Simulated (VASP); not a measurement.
Wanted: the native input for a VASP 6.6.1 run.

- Task: relaxation of cell and atoms
- Functional: PBE
- Potentials or basis: VASP PAW PBE potentials, release 64 (In_d, As)
- Cutoff: 500 eV
- k mesh: 6 × 6 × 1
- Occupations: fermi-dirac, width 0.02 eV
- Spin: no spin polarisation
- Dipole correction: yes
- Further INCAR settings: ALGO = Normal; EDIFF = 1e-07; NELMDL = -8; IBRION = 2; EDIFFG = -0.005; NSW = 80; ISIF = 3

The structure of InAs lies in POSCAR:

```
InAs
1.0
    4.1948133209      0.0000000000      0.0000000000
   -2.0974066604      3.6328149000      0.0000000000
    0.0000000000      0.0000000000     16.0000000000
In As
1 1
Direct
    0.3333333333      0.6666666667      0.5000000000
    0.6666666667      0.3333333333      0.5250000000
```

These files were run (other wordings do the same):

INCAR

```
ALGO     = Normal         # electronic algorithm
DIPOL    = 0.5 0.5 0.512
EDIFF    = 1E-7           # SCF threshold, eV
EDIFFG   = -0.005         # ionic threshold
ENCUT    = 500            # plane-wave cutoff, eV
GGA      = PE             # functional
GGA_COMPAT= F            
IBRION   = 2              # ionic algorithm
IDIPOL   = 3            
ISIF     = 3              # what is computed and relaxed
ISMEAR   = -1             # smearing method
LASPH    = T              # aspherical terms in the spheres
LCHARG   = F              # write CHGCAR
LDIPOL   = T            
LREAL    = F              # projectors in reciprocal space
LWAVE    = F              # write WAVECAR
NELM     = 120            # most SCF steps
NELMDL   = -8           
NELMIN   = 4            
NSW      = 80             # ionic steps
PREC     = Accurate       # precision mode
SIGMA    = 0.02           # smearing width, eV
```

KPOINTS

```
k-points
0
Gamma
  6 6 1
```

Potentials or basis: VASP PAW PBE potentials, release 64 (In_d, As).

Launch:

```bash
$ cat potpaw_PBE.64/In_d/POTCAR potpaw_PBE.64/As/POTCAR > POTCAR
$ mpirun -np 1 vasp_std > vasp.out
```

Results of the run:

The relaxed cell is a = 4.362 Å, b = 4.362 Å, c = 16.400 Å, α = 90.00°, β = 90.00°, γ = 120.00°, the space group after relaxing (to 0.1 Å) is P3m1 (No. 156) and the energy gained by relaxing is 120.4 meV/atom. The ionic steps are 11. The band gap on the k mesh is 0.79 eV.

Caveat: the relaxation moved the vacuum too, so the length across it says nothing of the material; semilocal functionals underestimate gaps, and a narrow one can read as zero; spin-orbit coupling is left out, which moves the levels of the heavy elements.

Wall time 6.1 min on 1 thread of Intel Xeon 8481C, on a shared host, peak memory 0.36 GiB.

Checking the settings:

A setting needs another look in the VASP run above. ISIF = 3 relaxes the whole cell, including the vector across the vacuum. That length has no physical value to relax to, so the relaxed volume means nothing, and if the vacuum shrinks the periodic images begin to interact. Only the in-plane vectors should relax.

So the calculation was run again with this line in the INCAR, all else as before:

```
LATTICE_CONSTRAINTS = .TRUE. .TRUE. .FALSE.
```

|  | first run | second run |
| --- | --- | --- |
| length of the vector across the vacuum (Å) | 16.400 | 16.000 |
| relaxed length of the first cell vector (Å) | 4.362 | 4.362 |
| relaxed length of the second cell vector (Å) | 4.362 | 4.362 |
| gap on the k mesh (eV) | 0.79 | 0.79 |

The first run's third vector and volume are artefacts of the relaxation. The in-plane vectors agree to 0.002 Å, so those stand.

Both runs used VASP 6.6.1, the later one in a build with local bug fixes that don't change this comparison. The second took 6.9 min on one core of an Intel Xeon Platinum 8375C, on a shared host.
